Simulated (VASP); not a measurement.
# SiC (R-3m) in VASP: settings compared

The runs below take SiC through G0W0 quasiparticle levels, with PBE, LDA, r2SCAN.

Everything below comes from runs of VASP 6.6.1. Logs are shortened: lines on timing, memory, paths and dates and some standing lists are left out, and cuts for length are marked.

### 1 The cell of the first run

Symmetry: R-3m, No. 166, trigonal system. The conventional cell has a = 3.083 Å, b = 3.083 Å, c = 15.964 Å, α = 90.00°, β = 90.00°, γ = 120.00°. C (site symmetry 3m) has 1 C at 1.62 Å and 3 Si at 1.90 Å within 2.2 Å. Within 2.5 Å of Si (site symmetry 3m) lie 3 C at 1.90 Å and 1 Si at 2.38 Å.

### 2 G0W0 quasiparticle levels, PBE

POSCAR

```
SiC
1.0
    1.5415877827      0.8900361213      5.3212273245
   -1.5415877827      0.8900361213      5.3212273245
    0.0000000000     -1.7800722426      5.3212273245
C Si
2 2
Direct
    0.4491910690      0.4491910690      0.4491910690
    0.5508089310      0.5508089310      0.5508089310
    0.9254740595      0.9254740595      0.9254740595
    0.0745259405      0.0745259405      0.0745259405
```

INCAR.step1

```
PREC = Accurate
ENCUT = 500
EDIFF = 1E-8
ISMEAR = 0
SIGMA = 0.01
LREAL = False
LASPH = True
NELM = 60
ALGO = Normal
LWAVE = True
LCHARG = False
GGA = PE
```

INCAR.step2

```
PREC = Accurate
ENCUT = 500
EDIFF = 1E-8
ISMEAR = 0
SIGMA = 0.01
LREAL = False
LASPH = True
NELM = 1
ALGO = Exact
LWAVE = True
LCHARG = False
GGA = PE
NBANDS = 38
LOPTICS = True
ISTART = 1
```

INCAR.step3

```
PREC = Accurate
ENCUT = 500
EDIFF = 1E-8
ISMEAR = 0
SIGMA = 0.01
LREAL = False
LASPH = True
ALGO = EVGW0
LWAVE = False
LCHARG = False
GGA = PE
NELMGW = 1
NBANDS = 38
ENCUTGW = 60
NOMEGA = 48
PRECFOCK = Fast
ISTART = 1
NBANDSGW = 16
```

KPOINTS

```
regular mesh
0
Gamma
  4 4 4
```

Potentials or basis: VASP PAW PBE potentials, release 64 (C_GW, Si_GW).

Run with:

```
$ cat potpaw_PBE.64/C_GW/POTCAR potpaw_PBE.64/Si_GW/POTCAR > POTCAR
$ cp INCAR.step1 INCAR
$ mpirun -np 1 vasp_std > vasp.out
$ cp INCAR.step2 INCAR
$ mpirun -np 1 vasp_std > vasp.out
$ cp INCAR.step3 INCAR
$ mpirun -np 1 vasp_std > vasp.out
```

OUTCAR:

```text
PREC = Accurate
   ENCUT = 500
   EDIFF = 1E-8
   ISMEAR = 0
   LREAL = False
   LASPH = True
   GGA = PE
   NELMGW = 1
   ENCUTGW = 60
   PRECFOCK = Fast
   ISTART = 1

 ion  position               nearest neighbor table
   1  0.449  0.449  0.449-   2 1.62   4 1.90   4 1.90   4 1.90
   2  0.551  0.551  0.551-   1 1.62   3 1.90   3 1.90   3 1.90
   3  0.925  0.925  0.925-   2 1.90   2 1.90   2 1.90   4 2.38
   4  0.075  0.075  0.075-   1 1.90   1 1.90   1 1.90   3 2.38

  LATTYP: Found a trigonal (rhomboedric) cell.
 ALAT       =     5.6110709698
 COS(alpha) =     0.8490354448

  Lattice vectors:

 A1 = (   1.5415877827,   0.8900361213,   5.3212273245)
 A2 = (  -1.5415877827,   0.8900361213,   5.3212273245)
 A3 = (   0.0000000000,  -1.7800722426,   5.3212273245)

Analysis of symmetry for initial positions (statically):
=====================================================================
 Subroutine PRICEL returns:
 Original cell was already a primitive cell.

 Routine SETGRP: Setting up the symmetry group for a
 trigonal (rhombohedral) supercell.

 Subroutine GETGRP returns: Found 12 space group operations
 (whereof 12 operations were pure point group operations)
 out of a pool of 12 trial point group operations.

The static configuration has the point symmetry D_3d.

Analysis of symmetry for dynamics (positions and initial velocities):
=====================================================================
 Subroutine PRICEL returns:
 Original cell was already a primitive cell.

 Routine SETGRP: Setting up the symmetry group for a
 trigonal (rhombohedral) supercell.

 Subroutine GETGRP returns: Found 12 space group operations
 (whereof 12 operations were pure point group operations)
 out of a pool of 12 trial point group operations.

The dynamic configuration has the point symmetry D_3d.

 Subroutine INISYM returns: Found 12 space group operations
 (whereof 12 operations are pure point group operations),
 and found     1 'primitive' translations

----------------------------------------------------------------------------------------

                                     Primitive cell

  volume of cell :      43.8065

  direct lattice vectors                    reciprocal lattice vectors
[... 60 lines left out ...]
  0.500000  0.500000  0.500000      1.000000
   k-points           NKPTS =     13   k-points in BZ     NKDIM =     64   number of bands    NBANDS=     38
   number of dos      NEDOS =    301   number of ions     NIONS =      4
   total plane-waves  NPLWV =  74088
   dimension x,y,z NGX =    42 NGY =   42 NGZ =   42
   dimension x,y,z NGXF=    84 NGYF=   84 NGZF=   84
   ions per type =               2   2
   NGX,Y,Z   is equivalent  to a cutoff of  12.44, 12.44, 12.44 a.u.
   NGXF,Y,Z  is equivalent  to a cutoff of  24.89, 24.89, 24.89 a.u.
 SYSTEM =  unknown system
   PREC   = accura    normal or accurate (medium, high low for compatibility)
   ISTART =      1    job   : 0-new  1-cont  2-samecut
   ICHARG =      0    charge: 1-file 2-atom 10-const
   ISPIN  =      1    spin polarized calculation?
   LNONCOLLINEAR =      F non collinear calculations
   LSORBIT =      F    spin-orbit coupling
   LASPH  =      T    aspherical Exc in radial PAW
   ENCUT  =  500.0 eV  36.75 Ry    6.06 a.u.  10.23 10.23 10.23*2*pi/ulx,y,z
   NELM   =     60;   NELMIN=  2; NELMDL=  0     # of ELM steps
   EDIFF  = 0.1E-07   stopping-criterion for ELM
   LREAL  =      F    real-space projection
   EDIFFG = 0.1E-06   stopping-criterion for IOM
   NSW    =      0    number of steps for IOM
   IBRION =     -1    ionic relax: 0-MD 1-quasi-New 2-CG
   NFREE  =      0    steps in history (QN), initial steepest desc. (CG)
   ISIF   =      0    stress and relaxation
   ISYM   =      3    0-nonsym 1-usesym 2-fastsym
   POTIM  = 0.5000    time-step for ionic-motion
   TEBEG  =    0.0;   TEEND  =   0.0 temperature during run
   PSTRESS=    0.0 pullay stress
   NELECT =      16.0000    total number of electrons
   NUPDOWN=      -1.0000    fix difference up-down
   EMIN   =  10.00;   EMAX   =-10.00  energy-range for DOS
   EFERMI =   0.00;   METHOD = LEGACY
   ISMEAR =     0;   SIGMA  =   0.01  broadening in eV -4-tet -1-fermi 0-gaus
   EFERMI_NEDOS =   21; number of points for ismear=-14 and -15
   IALGO  =     38    algorithm
   IMIX   =      4    mixing-type and parameters
     AMIX     =   0.40;   BMIX     =  1.00
     AMIX_MAG =   1.60;   BMIX_MAG =  1.00
  volume/ion in A,a.u.               =      10.95        73.91
  Fermi-wavevector in a.u.,A,eV,Ry     =   1.170223  2.211400 18.632105  1.369421
  Thomas-Fermi vector in A             =   2.306684
   LORBIT       =      0    0 simple, 1 ext, 2 COOP (PROOUT), +10 PAW based schemes
   GGA     = PE    functional components
   LHFCALC =     T    Hartree Fock is set to
   PRECFOCK=fast      Normal, Fast or Accurate (Low or Medium for compatibility)
   ENCUT4O =  -1.0   cutoff for four orbital integrals eV
   NKREDX  =     1    reduce k-point grid by
   NKREDY  =     1    reduce k-point grid by
   NKREDZ  =     1    reduce k-point grid by
   AEXX    =    1.0000 exact exchange contribution
   HFSCREEN=    0.0000 screening length (either q_TF or 0.3 A-1)
   HFSCREENC=   0.0000 screening length for correlation (either q_TF or 0.3 A-1)
   ENCUTFOCK=  -1.0 apply spherical cutoff to Coloumb kernel
   IVDW    =     0    specifies the selected vdW correction
   LEPSILON=     F    determine dielectric tensor
   LRPA    =     F    only Hartree local field effects (RPA)
   LRPAFORCE           =     F    calculate RPA forces
   ENCUTGW             =  60.0    cutoff for response function in eV
   ENCUTGWSOFT         =  48.0    soft cutoff for Coulomb kernel in GW response function in eV
   ENCUTLF             =  -1.0    cutoff for local field effects
   NELMGW              =     1    number of iterations in solving QP/BSE equation
   NELMHF              =     1    number of iterations in the inner HF iteration
   NKREDLFX            =     1    NKREDLFY  =   1   NKREDLFZ  =   1
 non-spin polarized calculation
 Gauss-broadening in eV      SIGMA  =   0.01
  energy-cutoff  :      500.00
  volume of cell :       43.81
 maximum number of plane-waves:      1126
 NGX is ok and might be reduce to    42
  NGX = 24; NGY = 24; NGZ = 24
   NGX = 21   NGY = 21   NGZ = 21
 maximum number of plane-waves:        52
 NGX is ok and might be reduce to    18

 QP shifts <psi_nk| G(iteration)W_0 |psi_nk>: iteration 1
 for sc-GW calculations column KS-energies equals QP-energies in previous step
 and V_xc(KS)=  KS-energies - (<T + V_ion + V_H > + <T+V_H+V_ion>^1  + <V_x>^1)

 k-point   1 :       0.0000    0.0000    0.0000
  band No.  KS-energies  QP-energies   sigma(KS)   V_xc(KS)     V^pw_x(r,r')   Z            occupation Imag(sigma)

      1      -8.3053      -8.8151     -13.8380     -13.1181     -22.1255       0.7082       2.0000       1.5235
      2      -4.4337      -4.8236     -13.8553     -13.3165     -20.9583       0.7236       2.0000       0.9905
      3      -1.3623      -1.7074     -12.3136     -11.8432     -17.5778       0.7336       2.0000       0.5966
      4       5.6013       5.7333     -14.4506     -14.6218     -17.9995       0.7713       2.0000       0.1557
      5       5.6013       5.7333     -14.4506     -14.6218     -17.9995       0.7713       2.0000       0.1557
      6       7.2093       7.4411     -13.5058     -13.7995     -15.9188       0.7891       2.0000       0.0910
[... 235 lines left out ...]
      2      -5.7488      -6.2275     -13.0739     -12.4047     -20.3849       0.7153       2.0000       1.2080
      3       1.8134       1.7668     -13.6133     -13.5511     -17.7886       0.7478       2.0000       0.2672
      4       3.3355       3.0303     -12.4114     -12.0028     -16.0453       0.7470       2.0000       0.2049
      5       5.6036       5.7398     -14.4454     -14.6219     -17.9823       0.7717       2.0000       0.1563
      6       5.6036       5.7398     -14.4454     -14.6219     -17.9823       0.7717       2.0000       0.1563
[... 8 lines left out ...]
     15      16.0539      17.2162      -9.8836     -11.3751      -5.1696       0.7793       0.0000      -0.1739
     16      18.8385      19.9225     -10.3899     -11.7783      -5.0470       0.7808       0.0000      -0.3841
```

OUTCAR.step2:

```text
PREC = Accurate
   ENCUT = 500
   EDIFF = 1E-8
   ISMEAR = 0
   LREAL = False
[... 850 lines left out ...]
     0.00000    11.25146    11.25146     9.21849     0.00000     0.00000     0.00000
     0.60857    11.52058    11.52058     9.32740     0.00000     0.00000     0.00000
     1.21714    12.72022    12.72022     9.72675     0.00000     0.00000     0.00000
     1.82572    11.74869    11.74869     9.60490     0.00000     0.00000     0.00000
     2.43429     9.75325     9.75325    10.42800     0.00000     0.00000     0.00000
     3.04286    13.65209    13.65209    11.97787     0.00000     0.00000     0.00000
[... 92 lines left out ...]
    59.64003     0.85502     0.85502     0.86852    -0.00000    -0.00000    -0.00000
    60.24861     0.85819     0.85819     0.87137    -0.00000    -0.00000    -0.00000
```

Run time: 5.3 min. Hardware: 1 thread of Intel Xeon 6975P-C (Granite Rapids), shared host; peak memory 0.51 GiB.

Results:

```yaml
Band_gap_on_the_k_mesh_mean-field_level: 0.46 eV, indirect (least direct gap 1.80 eV)
Quasiparticle_gap: 0.76 eV
Least_direct_quasiparticle_gap: 2.42 eV
```

Mean-field levels at points of the mesh, in eV from the valence-band top:
| k point | band 4 | band 5 | band 6 | band 7 | band 8 | band 9 | band 10 | band 11 | band 12 |
| --- | --- | --- | --- | --- | --- | --- | --- | --- | --- |
| (0.00, 0.00, 0.00) | -2.58 | -2.58 | -0.97 | 0.00 | 0.00 | 3.56 | 3.70 | 6.02 | 6.04 |
| (0.50, 0.00, 0.00) | -6.89 | -5.59 | -4.15 | -3.94 | -1.97 | 2.07 | 3.79 | 4.17 | 6.83 |
| (0.50, 0.50, 0.00) | -8.39 | -4.84 | -4.35 | -1.47 | -1.34 | 0.46 | 1.96 | 4.23 | 5.71 |
| (0.50, 0.50, 0.50) | -4.84 | -2.58 | -2.58 | -0.06 | -0.06 | 3.56 | 5.58 | 5.71 | 5.71 |

Caveat: the k points lie up to 0.60 Å⁻¹ apart; screening cutoff and mesh are small and nothing is extrapolated, so the quasiparticle values aren't converged. A k mesh can miss the band edges.

### 3 G0W0 quasiparticle levels, LDA

POSCAR is that of step 2.

INCAR.step1, as its differences from that of step 2:

```diff
@@ -11,2 +11,2 @@
 LCHARG = False
-GGA = PE
+GGA = CA
```

INCAR.step2, as its differences from that of step 2:

```diff
@@ -11,4 +11,4 @@
 LCHARG = False
-GGA = PE
-NBANDS = 38
+GGA = CA
+NBANDS = 66
 LOPTICS = True
```

INCAR.step3, as its differences from that of step 2:

```diff
@@ -10,6 +10,6 @@
 LCHARG = False
-GGA = PE
+GGA = CA
 NELMGW = 1
-NBANDS = 38
-ENCUTGW = 60
+NBANDS = 66
+ENCUTGW = 60.0
 NOMEGA = 48
```

KPOINTS

```
Automatic mesh
0
Gamma
  4 4 4
```

Potentials or basis: VASP PAW LDA potentials, release 64 (C_GW, Si_GW).

Run with:

```
$ cat potpaw_LDA.64/C_GW/POTCAR potpaw_LDA.64/Si_GW/POTCAR > POTCAR
$ cp INCAR.step1 INCAR
$ mpirun -np 1 vasp_std > vasp.out
$ cp INCAR.step2 INCAR
$ mpirun -np 1 vasp_std > vasp.out
$ cp INCAR.step3 INCAR
$ mpirun -np 1 vasp_std > vasp.out
```

OUTCAR:

```text
PREC = Accurate
   ENCUT = 500
   EDIFF = 1E-8
   ISMEAR = 0
   LREAL = False
   LASPH = True
   GGA = CA
   NELMGW = 1
   ENCUTGW = 60.0
   PRECFOCK = Fast
   ISTART = 1

 ion  position               nearest neighbor table
   1  0.449  0.449  0.449-   2 1.62   4 1.90   4 1.90   4 1.90
   2  0.551  0.551  0.551-   1 1.62   3 1.90   3 1.90   3 1.90
   3  0.925  0.925  0.925-   2 1.90   2 1.90   2 1.90   4 2.38
   4  0.075  0.075  0.075-   1 1.90   1 1.90   1 1.90   3 2.38

  LATTYP: Found a trigonal (rhomboedric) cell.
 ALAT       =     5.6110709698
[... 170 lines left out ...]
   NELMHF              =     1    number of iterations in the inner HF iteration
   NKREDLFX            =     1    NKREDLFY  =   1   NKREDLFZ  =   1
 non-spin polarized calculation
 Gauss-broadening in eV      SIGMA  =   0.01
  energy-cutoff  :      500.00
  volume of cell :       43.81
 maximum number of plane-waves:      1126
 NGX is ok and might be reduce to    42
  NGX = 24; NGY = 24; NGZ = 24
   NGX = 21   NGY = 21   NGZ = 21
 maximum number of plane-waves:        52
 NGX is ok and might be reduce to    18

 QP shifts <psi_nk| G(iteration)W_0 |psi_nk>: iteration 1
 for sc-GW calculations column KS-energies equals QP-energies in previous step
 and V_xc(KS)=  KS-energies - (<T + V_ion + V_H > + <T+V_H+V_ion>^1  + <V_x>^1)

 k-point   1 :       0.0000    0.0000    0.0000
  band No.  KS-energies  QP-energies   sigma(KS)   V_xc(KS)     V^pw_x(r,r')   Z            occupation Imag(sigma)

      1      -8.2458      -8.7901     -13.9044     -13.1380     -22.0252       0.7101       2.0000       1.3913
      2      -4.3667      -4.8071     -13.9511     -13.3428     -20.8659       0.7240       2.0000       0.9096
      3      -1.4048      -1.7326     -12.4883     -12.0420     -17.5721       0.7346       2.0000       0.5526
      4       5.5612       5.6862     -14.6217     -14.7849     -17.9563       0.7664       2.0000       0.1320
      5       5.5612       5.6862     -14.6217     -14.7849     -17.9563       0.7664       2.0000       0.1320
      6       7.1705       7.3593     -13.7189     -13.9604     -15.8694       0.7818       2.0000       0.0881
[... 235 lines left out ...]
      2      -5.7121      -6.2130     -13.1681     -12.4676     -20.2990       0.7150       2.0000       1.1346
      3       1.7427       1.7165     -13.7859     -13.7508     -17.7865       0.7467       2.0000       0.2297
      4       3.3764       3.0224     -12.5843     -12.1097     -15.9898       0.7460       2.0000       0.1985
      5       5.5633       5.6916     -14.6175     -14.7849     -17.9388       0.7667       2.0000       0.1318
      6       5.5633       5.6916     -14.6175     -14.7849     -17.9388       0.7667       2.0000       0.1318
[... 8 lines left out ...]
     15      15.9076      17.0096     -10.2918     -11.7159      -5.1808       0.7738       0.0000      -0.1710
     16      18.7912      19.6636     -10.6387     -11.7612      -4.8584       0.7772       0.0000      -0.3652
```

OUTCAR.step1:

```text
PREC = Accurate
   ENCUT = 500
   EDIFF = 1E-8
   ISMEAR = 0
   LREAL = False
[... 410 lines left out ...]
      0.00000      0.00000      7.17074         0.000000      0.000000      0.321200
      0.00000      0.00000      8.79294         0.000000     -0.000000     -0.321200
      0.00000      0.00000     14.77397         0.000000     -0.000000     -0.079567
      0.00000      0.00000      1.18971         0.000000      0.000000      0.079567
 -----------------------------------------------------------------------------------
    total drift:                               -0.000000     -0.000000      0.000000

  FREE ENERGIE OF THE ION-ELECTRON SYSTEM (eV)
  ---------------------------------------------------
  free  energy   TOTEN  =       -31.7912370572 eV

  energy  without entropy=      -31.7912370572  energy(sigma->0) =      -31.79123706
```

OUTCAR.step2:

```text
PREC = Accurate
   ENCUT = 500
   EDIFF = 1E-8
   ISMEAR = 0
   LREAL = False
[... 850 lines left out ...]
     0.00000    11.58669    11.58669     9.45868    -0.00000    -0.00000     0.00000
     0.91524    12.36181    12.36181     9.77423    -0.00000    -0.00000     0.00000
     1.83047     7.79855     7.79855     8.53886    -0.00000     0.00000    -0.00000
     2.74571    11.96099    11.96099    11.33218    -0.00000    -0.00000    -0.00000
     3.66094    13.84788    13.84788    15.23608    -0.00000    -0.00000    -0.00000
     4.57618    20.89991    20.89991    33.42510    -0.00000    -0.00000     0.00000
[... 92 lines left out ...]
    89.69314     0.93273     0.93273     0.93909     0.00000     0.00000    -0.00000
    90.60837     0.93418     0.93418     0.94040     0.00000     0.00000    -0.00000
```

Run time: 7.1 min. Hardware: 1 thread of Intel Xeon 6455B, shared host; peak memory 0.51 GiB.

Results:

```yaml
Band_gap_on_the_k_mesh_mean-field_level: 0.44 eV, indirect (least direct gap 1.76 eV)
Quasiparticle_gap: 0.73 eV
Least_direct_quasiparticle_gap: 2.34 eV
```

Caveat: the k points lie up to 0.60 Å⁻¹ apart; screening cutoff and mesh are small and nothing is extrapolated, so the quasiparticle values aren't converged.

[end of part 1 of 2]

A second look at the settings:

There is a warning in the output of some of the VASP runs behind these results:

```
Automatic setting of frequency mesh for GW failed. Frequency mesh
properly not suitable for determining QP energies. Consider
increasing number of kpoints.
```

The frequency grid is too coarse. The warning speaks of k-points, but it appears when OMEGAMAX/NOMEGA is more than about half the Kohn–Sham gap, and a denser frequency grid ends it on the same k mesh.

The runs in the next table were repeated with the change shown and all else as before, and then once more to test whether that is enough. The warning no longer appears. No other runs are compared here.

| run | change | quantity | first run | second run | third run |
| --- | --- | --- | --- | --- | --- |
| SiC, PBE, 4×4×4 mesh | NOMEGA 48 → 144, OMEGAMAX default → 30, then NOMEGA 240 | quasiparticle gap (eV) | 0.76 | 0.73 | 0.72 |
| SiC, LDA, 4×4×4 mesh | NOMEGA 48 → 160, OMEGAMAX default → 30, then NOMEGA 256 | quasiparticle gap (eV) | 0.73 | 0.72 | 0.71 |

The first change moves the values by up to 0.03 eV, and the next by up to 0.01 eV, which is a guide to the uncertainty that this setting still leaves. The k mesh, the bands and the response cutoff are unchanged, so this says nothing about their convergence.

All runs used VASP 6.6.1, the later ones in a build with local bug fixes that don't change this comparison. The second runs took 202 s to 5.8 min each on one core of an Intel Xeon, on a shared host.
